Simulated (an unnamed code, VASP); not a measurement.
# Mo2C: VASP beside the unnamed code

One calculation is typed for both programs; each brings its own data sets. How far apart do they land? The cell is taken from a series of runs on this material, whose earlier steps may have relaxed, scaled, displaced or heated it; both programs get it as it stands.

Method: plane waves, with VASP 6.6.1 beside it; PBEsol, in the unnamed code.

## 1. Set-up

The cell holds 3 atoms: 1 C and 2 Mo. Its edges and angles: a = 2.960 Å, b = 3.004 Å, c = 28.600 Å, α = 90.0°, β = 90.0°, γ = 119.5°. Vacuum lies along c.

## 2. The unnamed code: zone-centre phonons, PBEsol

The unnamed code runs on its PAW soft_1 files.

Second derivatives magnify differences that forces hide, and they need a tight electronic threshold.

Input file input.yaml:

```yaml
crystal:
  lattice:
    - [2.959898927, 0.0, 0.0]
    - [-1.4799494635, 2.6146146167, 0.0]
    - [0.0, 0.0, 28.6]
  atoms:
    - { symbol: C, position: [0.0, 0.0, 0.3496503497] }
    - { symbol: Mo, position: [0.3335417739, 0.6670835479, 0.3895774296] }
    - { symbol: Mo, position: [0.6664582261, 0.3329164521, 0.3097232697] }
  periodic: [true, true, false]
kpoints:
  mp_grid: { grid: [18, 18, 1] }
hamiltonian:
  xc: pbesol
  pseudopotentials: { kind: paw, paw: { folder: soft_1 }, xc_functional: pbe }
scf:
  occupations: { method: methfessel_paxton, width: 0.2 }
output:
  eigenvalues: true
phonons:
  method: dfpt
```

Run with:

```bash
> dft run input.yaml --threads 4 --pin off --max-ram 16384MiB --backend cpu --events-out ev --progress --plain --runs-dir out
```

Numbers of over 12 decimals in the logs are rounded to 6 here.

Log:

```text
Warning: crystal.symmetry: narrowed to the stabiliser of the run's FFT grids — unitary ops 4 → 2. A phonons.method: dfpt run fills in the rows of the dynamical matrix that it does not solve by its symmetry operations, which is exact only for operations that map its FFT grids onto themselves: filled in by any other, the frequencies could depend on the order in which like atoms are typed, or, by more than the grids' own error, on where the crystal sits among the grids' points. Excluded: 2 operations. The run can therefore solve more perturbations, solve them on more k-points, or both, and cost more. [rest of the remark cut]
Engine: dft, aarch64-unknown-linux-gnu
Pseudopotentials: kind: paw
Pseudopotential: C, paw, valence charge 4, recommended cutoff 420 eV (normal), soft_1/C.paw
Pseudopotential: Mo, paw, valence charge 14, recommended cutoff 420 eV (normal), soft_1/Mo.paw
Functional definition: PBEsol
  exchange = pbesol_x
  correlation = pbesol_c
Crystal: 3 atoms, lattice volume = 221.335 Å³
Basis set: ecut = 420 eV, 4187 PW (Γ), exchange–correlation on 48×48×384 points (8 copies of the dense FFT grid, shifted against one another)
Bands: 20, of which v1, the nominal top of the filled ones, is band 16 counted from 1 (15 counted from 0)
Symmetry: 4 space group operations
k-points: 91 of 324 (irreducible under 2 space group operations, time reversal used)
Non-local potential: C, projectors of the file, l = 0: 2, l = 1: 2, l = 2: 1
Non-local potential: Mo, projectors of the file, l = 0: 3, l = 1: 2, l = 2: 2, l = 3: 1
PAW form: soft (Blöchl's): semilocal exchange-correlation on the pseudo side does not see the compensation charge
PAW frozen core: C, regenerated for the run's functional, and the local potential with it (the file was generated under x = pbe(κ = 0.804, μ = 0.219515), c = pbe(β = 0.066725))
PAW frozen core: Mo, regenerated for the run's functional, and the local potential with it (the file was generated under x = pbe(κ = 0.804, μ = 0.219515), c = pbe(β = 0.066725))
PAW one-centre angular grid: C, 110 points (default); XC on 64 Gauss nodes
PAW one-centre angular grid: Mo, 590 points (default); XC on 64 Gauss nodes
Initial density: superposition of atomic densities (neutral atoms: chi_scale 0, normalization atom)
Initial wavefunctions: pseudopotential atomic-orbital guess
Functional: x = pbesol(κ = 0.804, μ = 0.123457), c = pbesol(β = 0.046)
SCF iter   1: F=—  HF=-10044.279631 eV  |F-HF|=—  |Δ(HF+E_count)|=         —  Δρ=7.12e-2  dr2=2.22e1  ethr=3.10e-3  ⟨swp⟩=11.8  Hψ=33207  notcnv=0
automatic band count: the SCF goes on with 24 bands, as 20 were too few: they end inside the smearing window of the response
preconditioner: auto → LDOS  [metal: Δε(μ)=0.037 eV  Ē_g=9.220 eV  σ=0.200 eV  W_gap=0.15  n_scr=16 (ndim 8)  ℏωp=10.0 eV  f_vac=0.750  D(μ)=3.39/eV (n_scr^D=14)  β→1.0]
SCF iter   2: F=—  HF=-10039.727330 eV  |F-HF|=—  |Δ(HF+E_count)|=    4.55e0  S|Δr|=    0.00e0  Δρ=3.18e-2  dr2=2.83e0  ethr=3.10e-3  ⟨swp⟩=5.2  Hψ=7473  notcnv=0  defer=213
SCF iter   3: F=—  HF=-10039.181637 eV  |F-HF|=—  |Δ(HF+E_count)|=   5.46e-1  S|Δr|=    0.00e0  Δρ=7.93e-3  dr2=2.51e-1  ethr=3.10e-3  ⟨swp⟩=4.4  Hψ=6633  notcnv=0  defer=193
SCF iter   4: F=—  HF=-10039.115548 eV  |F-HF|=—  |Δ(HF+E_count)|=   6.61e-2  S|Δr|=    0.00e0  Δρ=1.96e-3  dr2=9.50e-3  ethr=7.84e-4  ⟨swp⟩=3.7  Hψ=5597  notcnv=0  defer=199
SCF iter   5: F=—  HF=-10039.115453 eV  |F-HF|=—  |Δ(HF+E_count)|=   9.45e-5  S|Δr|=    0.00e0  Δρ=4.34e-4  dr2=4.68e-4  ethr=2.97e-5  ⟨swp⟩=3.8  Hψ=4529  notcnv=0  defer=199
SCF iter   6: F=—  HF=-10039.115626 eV  |F-HF|=—  |Δ(HF+E_count)|=   1.73e-4  S|Δr|=    0.00e0  Δρ=1.15e-4  dr2=4.80e-5  ethr=1.46e-6  ⟨swp⟩=3.3  Hψ=3808  notcnv=0  defer=199
SCF iter   7: F=—  HF=-10039.115655 eV  |F-HF|=—  |Δ(HF+E_count)|=   2.89e-5  S|Δr|=    0.00e0  Δρ=2.73e-5  dr2=4.80e-6  ethr=1.50e-7  ⟨swp⟩=3.4  Hψ=3794  notcnv=0  defer=199
SCF iter   8: F=—  HF=-10039.115649 eV  |F-HF|=—  |Δ(HF+E_count)|=   6.13e-6  S|Δr|=    0.00e0  Δρ=1.33e-5  dr2=6.38e-7  ethr=1.50e-8  ⟨swp⟩=4.0  Hψ=4310  notcnv=0  defer=199
SCF iter   9: F=—  HF=-10039.115786 eV  |F-HF|=—  |Δ(HF+E_count)|=   1.37e-4  S|Δr|=    0.00e0  Δρ=3.58e-6  dr2=3.96e-8  ethr=1.99e-9  ⟨swp⟩=4.0  Hψ=4825  notcnv=0  defer=199
SCF iter  10: F=—  HF=-10039.115786 eV  |F-HF|=—  |Δ(HF+E_count)|=   2.15e-8  S|Δr|=    0.00e0  Δρ=7.37e-7  dr2=9.78e-10  ethr=1.24e-10  ⟨swp⟩=4.0  Hψ=4709  notcnv=0  defer=199
SCF iter  11: F=—  HF=-10039.115786 eV  |F-HF|=—  |Δ(HF+E_count)|=   4.33e-9  S|Δr|=    0.00e0  Δρ=2.66e-7  dr2=1.29e-10  ethr=3.06e-12  ⟨swp⟩=3.8  Hψ=5039  notcnv=0  defer=199
SCF iter  12: F=—  HF=-10039.115786 eV  |F-HF|=—  |Δ(HF+E_count)|=  2.53e-10  S|Δr|=    0.00e0  Δρ=5.31e-8  dr2=1.15e-11  ethr=1.00e-12  ⟨swp⟩=3.6  Hψ=4149  notcnv=0  defer=199
SCF iter  13: F=-10039.115786 eV  HF=-10039.115786 eV  |F-HF|=2.18e-11  |Δ(HF+E_count)|=   1.51e-9  S|Δr|=    0.00e0  Δρ=1.35e-8  dr2=4.82e-13  ethr=1.00e-12  ⟨swp⟩=24.8  Hψ=20774  notcnv=0
SCF 1 converged in 13 iterations: F = -10039.115786 eV  dr2 = 4.82e-13
  greatest PAW one-centre occupation: 0.999 electrons in one spin orbital (limit 2), on the Mo atom at site 2 (counted from 0), in its partial waves of l = 0
DFPT response loops at Γ: preconditioner auto → none (partly filled bands, converged f_vac=0.755); β = 0.50; Broyden in place of MSR1
SCF converged after 13 iterations
Stability not checked: this state was not tested for a lower state beside it, because cold or Methfessel-Paxton smearing, or corrected tetrahedra, fill the levels in a way that the test cannot read (fill_not_monotonic; see scf.lower_state_search)
Free energy (F): -10039.115786 eV
Harris-Foulkes:  -10039.115786 eV  (|F-HF|=2.18e-11)
Internal energy: -10039.114428 eV  (E = F + TS)
E sigma→0 (E₀):  -10039.115447 eV
Entropy (-TS):   -0.001358 eV (-0.453 meV/atom)
Fermi energy:    -4.915196 eV
Step filling:    the computed levels leave a gap of 0.0203 eV = 0.1 smearing widths at the electron count; against every level under it full and every level over it empty, smearing changes F+E_penalty+E_count by +0.176 meV and its σ→0 estimate by +0.516 meV
--- Per-component energies (eV) ---
  E_band       = -898.678991
  E_kinetic    = 930.542417
  E_local      = -71316.865614  (includes V_loc(G=0)·N_el)
  E_nonlocal   = 325.268800
  E_hartree    = 34992.874259
  E_xc         = -395.473599
  E_vxc        = -494.015321  (∫ρ·V_xc dr)
  E_paw        = -6404.715999  (= ΣΔE_a)
  E_vpaw       = -329.357982  (= ΣTr[D̂ρ^β])
  E_aug_tail   = 0.000122  (compensation charges beyond the density's cutoff)
  E_ewald      = 31828.815485
  E_core_change = 0.439700  (= ΣΔE_core)
  E_smearing   = -0.001358  (= −TS)
  E_closure    = 0.000000  (closes the sum)
  Σ components = -10039.115786   (vs F -10039.115786, Δ=0.00e0)
--- Band table (eV; the first three rows and the last of 91) ---
  k-point 0: bands = [... 12 lower, -6.8516, -6.5626, -6.2815, -5.6702, -5.6191, -4.8380, -4.7390, -3.6541, ... 4 higher]
  k-point 1: bands = [... 12 lower, -6.8624, -6.6919, -6.2203, -5.7217, -5.5674, -4.8356, -4.7657, -3.5887, ... 4 higher]
  k-point 2: bands = [... 12 lower, -7.1142, -6.7456, -6.0453, -5.9715, -5.4537, -4.7888, -4.7039, -3.3874, ... 4 higher]
  k-point 90: bands = [... 12 lower, -7.7647, -7.0342, -6.1825, -5.0621, -4.0689, -3.2111, -2.4741, -2.2940, ... 4 higher]
  ° read free of the cell's end (the report's vacuum.weakly_bound_levels)
--- Phonons (Γ-DFPT): 9 representative perturbations + reference, on 91 of 324 k-points (Σ response iterations 46) ---
  ASR residual: 2.864e-5 → 0.000e0 eV/Å²; symmetrization residual: 5.344e-6 eV/Å²
  The last average, over the group as it would stand without the narrowing to the FFT grids, took up to 9.362e-7 eV/Å² of the zone centre's force constants
  ASR residual per site (eV/Å²): 2.66e-5 2.86e-5 2.68e-5
  Γ frequencies (cm⁻¹): 0.00 0.00 0.00 158.41 171.86 240.12 620.93 663.47 664.04
  non-analytic LO–TO correction: not included (Born effective charges unavailable; polar crystals: no LO–TO splitting at Γ)
```

The job ended after 1.9 min (4 threads of Arm Neoverse V2, shared host; peak memory 1.6 GiB).

[end of part 1 of 2]

[Lines on the potential files, build, host, timing and source positions are cut from VASP's logs without a mark.]

[Logs are printed without paths, hosts, clocks, repeated set-up lines and the standing remarks that a program may print on its own settings, such as how far it seeks lower states.]

[Hosts, paths, dates, database ids (printed as entryN), source tags and the programs' standing remarks are cut or masked in the printed files.]

[VASP runs that did not converge can be left out without a line of their own.]
